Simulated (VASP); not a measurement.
# PbS (Fm-3m) in VASP: G0W0 quasiparticle levels with LDA

Aim: the G0W0 quasiparticle levels of PbS with LDA.

Everything below comes from runs of VASP 6.6.1. Logs are shortened: lines on timing, memory, paths and dates and some standing lists are left out, and cuts for length are marked.

### Step 1. The cell of the first run

Symmetry: Fm-3m, No. 225, cubic system. The conventional cell has a = 5.974 Å, b = 5.974 Å, c = 5.974 Å, α = 90.00°, β = 90.00°, γ = 90.00°. Within 3.9 Å of Pb (site symmetry m-3m) lie 6 S at 2.99 Å. Within 3.9 Å of S (site symmetry m-3m) lie 6 Pb at 2.99 Å.

### Step 2. G0W0 quasiparticle levels, LDA

The input, POSCAR:

```
PbS
1.0
    0.0000000000      2.9872327164      2.9872327164
    2.9872327164      0.0000000000      2.9872327164
    2.9872327164      2.9872327164      0.0000000000
Pb S
1 1
Direct
    0.0000000000      0.0000000000      0.0000000000
    0.5000000000      0.5000000000      0.5000000000
```

The input, INCAR.step1:

```
SYSTEM = PbS
ALGO = Normal ; EDIFF = 1E-8
ENCUT = 500 ; ISMEAR = 0
LASPH = .True. ; LCHARG = .False.
LREAL = .False. ; LWAVE = .True.
NELM = 60 ; PREC = Accurate
SIGMA = 0.01
```

The input, INCAR.step2:

```
SYSTEM = PbS
ALGO = Exact ; EDIFF = 1E-8
ENCUT = 500 ; ISMEAR = 0
ISTART = 1 ; LASPH = .True.
LCHARG = .False. ; LOPTICS = .True.
LREAL = .False. ; LWAVE = .True.
NBANDS = 71 ; NELM = 1
PREC = Accurate ; SIGMA = 0.01
```

The input, INCAR.step3:

```
SYSTEM = PbS
ALGO = EVGW0 ; EDIFF = 1E-8
ENCUT = 500 ; ENCUTGW = 80.0
ISMEAR = 0 ; ISTART = 1
LASPH = .True. ; LCHARG = .False.
LREAL = .False. ; LWAVE = .False.
NBANDS = 71 ; NBANDSGW = 19
NELMGW = 1 ; NOMEGA = 48
PREC = Accurate ; PRECFOCK = Fast
SIGMA = 0.01
```

The input, KPOINTS:

```
k-points
0
Gamma
  4 4 4
  0 0 0
```

Potentials or basis: VASP PAW LDA potentials, release 64 (Pb_d_GW, S_GW).

Launch:

```
cat potpaw_LDA.64/Pb_d_GW/POTCAR potpaw_LDA.64/S_GW/POTCAR > POTCAR
cp INCAR.step1 INCAR
mpirun -np 1 vasp_std > vasp.out
cp INCAR.step2 INCAR
mpirun -np 1 vasp_std > vasp.out
cp INCAR.step3 INCAR
mpirun -np 1 vasp_std > vasp.out
```

OUTCAR:

```text
SYSTEM = PbS
   EDIFF = 1E-8
   ENCUT = 500
   ENCUTGW = 80.0
   ISMEAR = 0
   ISTART = 1
   LASPH = .True.
   LREAL = .False.
   NELMGW = 1
   PREC = Accurate
   PRECFOCK = Fast

 ion  position               nearest neighbor table
   1  0.000  0.000  0.000-
   2  0.500  0.500  0.500-

  LATTYP: Found a face centered cubic cell.
 ALAT       =     5.9744654328

  Lattice vectors:

 A1 = (   0.0000000000,   2.9872327164,   2.9872327164)
 A2 = (   2.9872327164,   0.0000000000,   2.9872327164)
 A3 = (   2.9872327164,   2.9872327164,   0.0000000000)

Analysis of symmetry for initial positions (statically):
=====================================================================
 Subroutine PRICEL returns:
 Original cell was already a primitive cell.

 Routine SETGRP: Setting up the symmetry group for a
 face centered cubic supercell.

 Subroutine GETGRP returns: Found 48 space group operations
 (whereof 48 operations were pure point group operations)
 out of a pool of 48 trial point group operations.

The static configuration has the point symmetry O_h .

Analysis of symmetry for dynamics (positions and initial velocities):
=====================================================================
 Subroutine PRICEL returns:
 Original cell was already a primitive cell.

 Routine SETGRP: Setting up the symmetry group for a
 face centered cubic supercell.

 Subroutine GETGRP returns: Found 48 space group operations
 (whereof 48 operations were pure point group operations)
 out of a pool of 48 trial point group operations.

The dynamic configuration has the point symmetry O_h .

 Subroutine INISYM returns: Found 48 space group operations
 (whereof 48 operations are pure point group operations),
 and found     1 'primitive' translations

----------------------------------------------------------------------------------------

                                     Primitive cell

  volume of cell :      53.3135

  direct lattice vectors                    reciprocal lattice vectors
     0.000000000  2.987232716  2.987232716    -0.167378992  0.167378992  0.167378992
     2.987232716  0.000000000  2.987232716     0.167378992 -0.167378992  0.167378992
     2.987232716  2.987232716  0.000000000     0.167378992  0.167378992 -0.167378992

  length of vectors
     4.224585021  4.224585021  4.224585021     0.289908918  0.289908918  0.289908918

  position of ions in fractional coordinates (direct lattice)
     0.000000000  0.000000000  0.000000000
     0.500000000  0.500000000  0.500000000

  ion indices of the primitive-cell ions
   primitive index   ion index
                 1           1
                 2           2

----------------------------------------------------------------------------------------

 KPOINTS: k-points

Automatic generation of k-mesh.
 Grid dimensions read from file:
 generate k-points for:    4    4    4

 Generating k-lattice:

  Cartesian coordinates                     Fractional coordinates (reciprocal lattice)
    -0.041844748  0.041844748  0.041844748     0.250000000  0.000000000  0.000000000
     0.041844748 -0.041844748  0.041844748     0.000000000  0.250000000  0.000000000
     0.041844748  0.041844748 -0.041844748     0.000000000  0.000000000  0.250000000

  Length of vectors
     0.072477229  0.072477229  0.072477229

  Shift w.r.t. Gamma in fractional coordinates (k-lattice)
     0.000000000  0.000000000  0.000000000

 Subroutine IBZKPT returns following result:
 ===========================================

 Found      8 irreducible k-points:

 Following reciprocal coordinates:
            Coordinates               Weight
  0.000000  0.000000  0.000000      1.000000
  0.250000  0.000000  0.000000      8.000000
  0.500000  0.000000  0.000000      4.000000
  0.250000  0.250000  0.000000      6.000000
  0.500000  0.250000  0.000000     24.000000
 -0.250000  0.250000  0.000000     12.000000
  0.500000  0.500000  0.000000      3.000000
 -0.250000  0.500000  0.250000      6.000000
   k-points           NKPTS =      8   k-points in BZ     NKDIM =     64   number of bands    NBANDS=     71
   number of dos      NEDOS =    301   number of ions     NIONS =      2
   total plane-waves  NPLWV =  32768
   dimension x,y,z NGX =    32 NGY =   32 NGZ =   32
   dimension x,y,z NGXF=    64 NGYF=   64 NGZF=   64
   ions per type =               1   1
   NGX,Y,Z   is equivalent  to a cutoff of  12.59, 12.59, 12.59 a.u.
   NGXF,Y,Z  is equivalent  to a cutoff of  25.19, 25.19, 25.19 a.u.
 SYSTEM =  PbS
   PREC   = accura    normal or accurate (medium, high low for compatibility)
   ISTART =      1    job   : 0-new  1-cont  2-samecut
   ICHARG =      0    charge: 1-file 2-atom 10-const
   ISPIN  =      1    spin polarized calculation?
   LNONCOLLINEAR =      F non collinear calculations
   LSORBIT =      F    spin-orbit coupling
   LASPH  =      T    aspherical Exc in radial PAW
   ENCUT  =  500.0 eV  36.75 Ry    6.06 a.u.   7.70  7.70  7.70*2*pi/ulx,y,z
   NELM   =     60;   NELMIN=  2; NELMDL=  0     # of ELM steps
   EDIFF  = 0.1E-07   stopping-criterion for ELM
   LREAL  =      F    real-space projection
   EDIFFG = 0.1E-06   stopping-criterion for IOM
   NSW    =      0    number of steps for IOM
   IBRION =     -1    ionic relax: 0-MD 1-quasi-New 2-CG
   NFREE  =      0    steps in history (QN), initial steepest desc. (CG)
   ISIF   =      0    stress and relaxation
   ISYM   =      3    0-nonsym 1-usesym 2-fastsym
   POTIM  = 0.5000    time-step for ionic-motion
   TEBEG  =    0.0;   TEEND  =   0.0 temperature during run
   PSTRESS=    0.0 pullay stress
   NELECT =      22.0000    total number of electrons
   NUPDOWN=      -1.0000    fix difference up-down
   EMIN   =  10.00;   EMAX   =-10.00  energy-range for DOS
   EFERMI =   0.00;   METHOD = LEGACY
   ISMEAR =     0;   SIGMA  =   0.01  broadening in eV -4-tet -1-fermi 0-gaus
   EFERMI_NEDOS =   21; number of points for ismear=-14 and -15
   IALGO  =     38    algorithm
   IMIX   =      4    mixing-type and parameters
     AMIX     =   0.40;   BMIX     =  1.00
     AMIX_MAG =   1.60;   BMIX_MAG =  1.00
  volume/ion in A,a.u.               =      26.66       179.89
  Fermi-wavevector in a.u.,A,eV,Ry     =   1.218812  2.303220 20.211486  1.485502
  Thomas-Fermi vector in A             =   2.354085
   LORBIT       =      0    0 simple, 1 ext, 2 COOP (PROOUT), +10 PAW based schemes
   GGA     = CA    functional components
   LHFCALC =     T    Hartree Fock is set to
   PRECFOCK=fast      Normal, Fast or Accurate (Low or Medium for compatibility)
   ENCUT4O =  -1.0   cutoff for four orbital integrals eV
   NKREDX  =     1    reduce k-point grid by
   NKREDY  =     1    reduce k-point grid by
   NKREDZ  =     1    reduce k-point grid by
   AEXX    =    1.0000 exact exchange contribution
   HFSCREEN=    0.0000 screening length (either q_TF or 0.3 A-1)
   HFSCREENC=   0.0000 screening length for correlation (either q_TF or 0.3 A-1)
   ENCUTFOCK=  -1.0 apply spherical cutoff to Coloumb kernel
   IVDW    =     0    specifies the selected vdW correction
   LEPSILON=     F    determine dielectric tensor
   LRPA    =     F    only Hartree local field effects (RPA)
   LRPAFORCE           =     F    calculate RPA forces
   ENCUTGW             =  80.0    cutoff for response function in eV
   ENCUTGWSOFT         =  64.0    soft cutoff for Coulomb kernel in GW response function in eV
   ENCUTLF             =  -1.0    cutoff for local field effects
   NELMGW              =     1    number of iterations in solving QP/BSE equation
   NELMHF              =     1    number of iterations in the inner HF iteration
   NKREDLFX            =     1    NKREDLFY  =   1   NKREDLFZ  =   1
 non-spin polarized calculation
 Gauss-broadening in eV      SIGMA  =   0.01
  energy-cutoff  :      500.00
  volume of cell :       53.31
 maximum number of plane-waves:      1363
 NGX is ok and might be reduce to    32
  NGX = 18; NGY = 18; NGZ = 18
   NGX = 15   NGY = 15   NGZ = 15
 maximum number of plane-waves:        92
 NGX is ok and might be reduce to    14

 QP shifts <psi_nk| G(iteration)W_0 |psi_nk>: iteration 1
 for sc-GW calculations column KS-energies equals QP-energies in previous step
 and V_xc(KS)=  KS-energies - (<T + V_ion + V_H > + <T+V_H+V_ion>^1  + <V_x>^1)

 k-point   1 :       0.0000    0.0000    0.0000
  band No.  KS-energies  QP-energies   sigma(KS)   V_xc(KS)     V^pw_x(r,r')   Z            occupation Imag(sigma)

      1    -135.4641    -163.3136     -29.2620       6.2331     -36.1231       0.7846       2.0000       1.1923
      2     -13.3860     -21.9424     -20.4650      -9.8261     -25.1861       0.8043       2.0000       1.0884
      3     -13.3860     -21.9424     -20.4650      -9.8261     -25.1861       0.8043       2.0000       1.0884
      4     -13.3860     -21.9424     -20.4650      -9.8261     -25.1861       0.8043       2.0000       1.0884
      5     -13.3764     -21.9385     -20.5231      -9.8697     -25.2925       0.8037       2.0000       1.1122
      6     -13.3764     -21.9385     -20.5231      -9.8697     -25.2925       0.8037       2.0000       1.1122
[... 11 lines left out ...]
     18      11.8051      12.6206      -6.0356      -6.9989      -1.7523       0.8466       0.0000      -0.9092
     19      12.3206      13.0322      -8.1506      -8.9869      -3.9668       0.8509       0.0000      -0.9216

 k-point   2 :       0.2500    0.0000    0.0000
  band No.  KS-energies  QP-energies   sigma(KS)   V_xc(KS)     V^pw_x(r,r')   Z            occupation Imag(sigma)

      1    -135.4640    -163.3278     -29.2621       6.2337     -36.1231       0.7850       2.0000       1.1923
      2     -13.3929     -21.9505     -20.4925      -9.8588     -25.2551       0.8048       2.0000       1.1168
      3     -13.3929     -21.9505     -20.4925      -9.8588     -25.2551       0.8048       2.0000       1.1168
      4     -13.3839     -21.9437     -20.4636      -9.8256     -25.1854       0.8046       2.0000       1.0907
      5     -13.3620     -21.9394     -20.5110      -9.8428     -25.2445       0.8040       2.0000       1.0930
      6     -13.3620     -21.9394     -20.5110      -9.8428     -25.2445       0.8040       2.0000       1.0930
[... 11 lines left out ...]
     18      14.9233      15.9460      -7.5359      -8.7348      -3.0586       0.8531       0.0000      -1.1655
     19      15.2491      16.5112      -9.2352     -10.7236      -4.6476       0.8480       0.0000      -1.2565

 k-point   3 :       0.5000    0.0000    0.0000
  band No.  KS-energies  QP-energies   sigma(KS)   V_xc(KS)     V^pw_x(r,r')   Z            occupation Imag(sigma)

      1    -135.4639    -163.3408     -29.2621       6.2341     -36.1230       0.7853       2.0000       1.1923
      2     -13.4067     -21.9580     -20.4812      -9.8632     -25.2540       0.8054       2.0000       1.1303
      3     -13.4067     -21.9580     -20.4812      -9.8632     -25.2540       0.8054       2.0000       1.1303
      4     -13.3828     -21.9407     -20.4591      -9.8249     -25.1825       0.8048       2.0000       1.0942
      5     -13.3404     -21.9351     -20.5373      -9.8444     -25.2666       0.8038       2.0000       1.0887
      6     -13.3404     -21.9351     -20.5373      -9.8444     -25.2666       0.8038       2.0000       1.0887
[... 11 lines left out ...]
     18      13.6451      14.8862      -8.3667      -9.8393      -4.0319       0.8428       0.0000      -1.0428
     19      15.6101      16.4624      -7.8334      -8.8293      -3.1691       0.8557       0.0000      -1.2855

 k-point   4 :       0.2500    0.2500    0.0000
  band No.  KS-energies  QP-energies   sigma(KS)   V_xc(KS)     V^pw_x(r,r')   Z            occupation Imag(sigma)
[... 64 lines left out ...]
     18      13.8498      14.9877      -8.5720      -9.9241      -4.1594       0.8416       0.0000      -1.0398
     19      14.8247      16.0140      -8.7091     -10.1250      -4.0786       0.8399       0.0000      -1.2082

 k-point   7 :       0.5000    0.5000    0.0000
  band No.  KS-energies  QP-energies   sigma(KS)   V_xc(KS)     V^pw_x(r,r')   Z            occupation Imag(sigma)

      1    -135.4640    -163.3161     -29.2621       6.2334     -36.1231       0.7847       2.0000       1.1923
      2     -13.5178     -21.7648     -20.2156      -9.9650     -25.1402       0.8045       2.0000       1.2463
      3     -13.4104     -21.9451     -20.4237      -9.8183     -25.1478       0.8047       2.0000       1.0947
      4     -13.3517     -21.9374     -20.5558      -9.8735     -25.3235       0.8037       2.0000       1.1103
      5     -13.3276     -21.9324     -20.5433      -9.8367     -25.2607       0.8037       2.0000       1.0805
      6     -13.3276     -21.9324     -20.5433      -9.8367     -25.2607       0.8037       2.0000       1.0805
[... 11 lines left out ...]
     18      15.4107      16.9943      -8.8771     -10.7688      -4.1360       0.8372       0.0000      -1.2306
     19      15.4574      16.4610      -8.5126      -9.6897      -4.0006       0.8526       0.0000      -1.1570

 k-point   8 :      -0.2500    0.5000    0.2500
  band No.  KS-energies  QP-energies   sigma(KS)   V_xc(KS)     V^pw_x(r,r')   Z            occupation Imag(sigma)

      1    -135.4639    -163.3497     -29.2621       6.2343     -36.1230       0.7856       2.0000       1.1922
      2     -13.4768     -21.8085     -20.2977      -9.9435     -25.1848       0.8047       2.0000       1.2131
      3     -13.3746     -21.9466     -20.5310      -9.8758     -25.3091       0.8045       2.0000       1.1265
      4     -13.3702     -21.9402     -20.4812      -9.8273     -25.2021       0.8044       2.0000       1.0880
      5     -13.3702     -21.9402     -20.4812      -9.8273     -25.2021       0.8044       2.0000       1.0880
      6     -13.3275     -21.9325     -20.5432      -9.8366     -25.2608       0.8037       2.0000       1.0806
[... 11 lines left out ...]
     18      15.4010      17.0091      -8.8617     -10.7818      -4.1228       0.8375       0.0000      -1.2246
     19      15.9556      17.3799      -9.5662     -11.2532      -4.9196       0.8443       0.0000      -1.2184
```

Wall time 2.9 min (1 thread of Intel Xeon Platinum 8488C (Sapphire Rapids), shared host); peak memory 0.55 GiB.

What came out:

```yaml
Quasiparticle_gap: 1.24 eV
Least_direct_quasiparticle_gap: 1.24 eV
Band_gap_of_the_starting_levels_on_the_mesh: 0.28 eV
Least_direct_gap_of_the_starting_levels_on_the_mesh: 0.28 eV
```

Caveat: the k points lie up to 0.46 Å⁻¹ apart; screening cutoff and mesh are small and nothing is extrapolated, so the quasiparticle values aren't converged; spin-orbit coupling is left out, which moves the levels of the heavy elements.

A second look at the settings:

There is a warning in the output of the VASP run above:

```
Automatic setting of frequency mesh for GW failed. Frequency mesh
properly not suitable for determining QP energies. Consider
increasing number of kpoints.
```

The frequency grid, with NOMEGA = 48 and OMEGAMAX left to VASP, is too coarse for a Kohn–Sham gap of 0.28 eV. The warning speaks of k-points, but it appears when OMEGAMAX/NOMEGA is more than about half the Kohn–Sham gap, and a denser frequency grid ends it on the same k mesh.

The run was repeated with these lines in the INCAR, and nothing else changed:

```
NOMEGA = 240
OMEGAMAX = 30
```

The warning no longer appears. A third run, with NOMEGA = 368, tests whether that is enough.

|  | first run | second run | third run |
| --- | --- | --- | --- |
| quasiparticle gap (eV) | 1.24 | 0.53 | 0.54 |

The coarse grid made the gap 0.71 eV wider than the second run's. Refining further moves it by only 0.01 eV, so about 0.54 eV is the value to keep from these settings. The k mesh, the bands and the response cutoff are unchanged, so this says nothing about their convergence.

All runs used VASP 6.6.1, the later ones in a build with local bug fixes that don't change this comparison. The second took 118 s on one core of an Intel Xeon 6975P-C, on a shared host.
